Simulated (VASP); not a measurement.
The system is KMgF3.

```
CELL_PARAMETERS angstrom
3.98590 0.00000 0.00000
0.00000 3.98590 0.00000
0.00000 0.00000 3.98590
ATOMIC_POSITIONS crystal
K 0.50000 0.50000 0.50000
Mg 0.00000 0.00000 0.00000
F 0.50000 0.00000 0.00000
F 0.00000 0.50000 0.00000
F 0.00000 0.00000 0.50000
```

* Program: VASP 6.6.1
* Task: relaxation of cell and atoms
* Functional: LDA
* Potentials or basis: VASP PAW LDA potentials, release 64 (K_sv, Mg_sv, F)
* Cutoff: 600 eV
* k mesh: 6 × 6 × 6
* Occupations: gaussian, width 0.01 eV
* Spin: no spin polarisation

At the start: pressure -4.4 GPa; volume 12.67 Å³/atom.

Question: Where does the relaxation end?

Answer: Over 3 steps the energy falls by 10.5 meV/atom and the volume is 11.94 Å³/atom (-5.7 %); space group Pm-3m (No. 221, to 0.1 Å) before and after.

The path:
| step | energy change (eV) | largest force (eV/Å) | pressure (GPa) | volume (Å³) |
| --- | --- | --- | --- | --- |
| 1 | 0.0000 | 0.0000 | -4.43 | 63.33 |
| 2 | -0.0517 | 0.0000 | -0.67 | 60.17 |
| 3 | -0.0526 | 0.0000 | 0.02 | 59.69 |

Final structure:
```xyz
5
Lattice="3.9082 0.0000 0.0000 0.0000 3.9082 0.0000 0.0000 0.0000 3.9082" Properties=species:S:1:pos:R:3 pbc="T T T"
K     1.9541    1.9541    1.9541
Mg    0.0000    0.0000    0.0000
F     1.9541    0.0000    0.0000
F     0.0000    1.9541    0.0000
F     0.0000    0.0000    1.9541
```

Caveat: the cutoff is under 1.25 times the usual one of these potentials, so pressure, stress and relaxed cells hold a basis-set (Pulay) error.

A closer look at the VASP input:

There is a fault in the input of the VASP run above. ENCUT = 600 eV leaves little margin over the default cutoff (ENMAX) of the Mg_sv potential. An incomplete basis shows most in the stress, where it acts as a false pressure (Pulay stress), and so also in a relaxed cell. The usual choice for stresses is about 1.3 times the largest ENMAX.

The run was repeated with this line in the INCAR, and nothing else changed:

```
ENCUT = 650
```

|  | first run | second run |
| --- | --- | --- |
| relaxed volume per atom (Å³) | 11.94 | 11.93 |
| relaxed length of the first cell vector (Å) | 3.908 | 3.907 |

Here the values hardly move, which could only be known by checking.

Both runs used VASP 6.6.1, the later one in a build with local bug fixes that don't change this comparison. The second took 49 s on one core of an Intel Xeon 6975P-C, on a shared host.

The run was launched with:

```sh
cat potpaw_LDA.64/K_sv/POTCAR potpaw_LDA.64/Mg_sv/POTCAR potpaw_LDA.64/F/POTCAR > POTCAR
mpirun -np 1 vasp_std > vasp.out
```
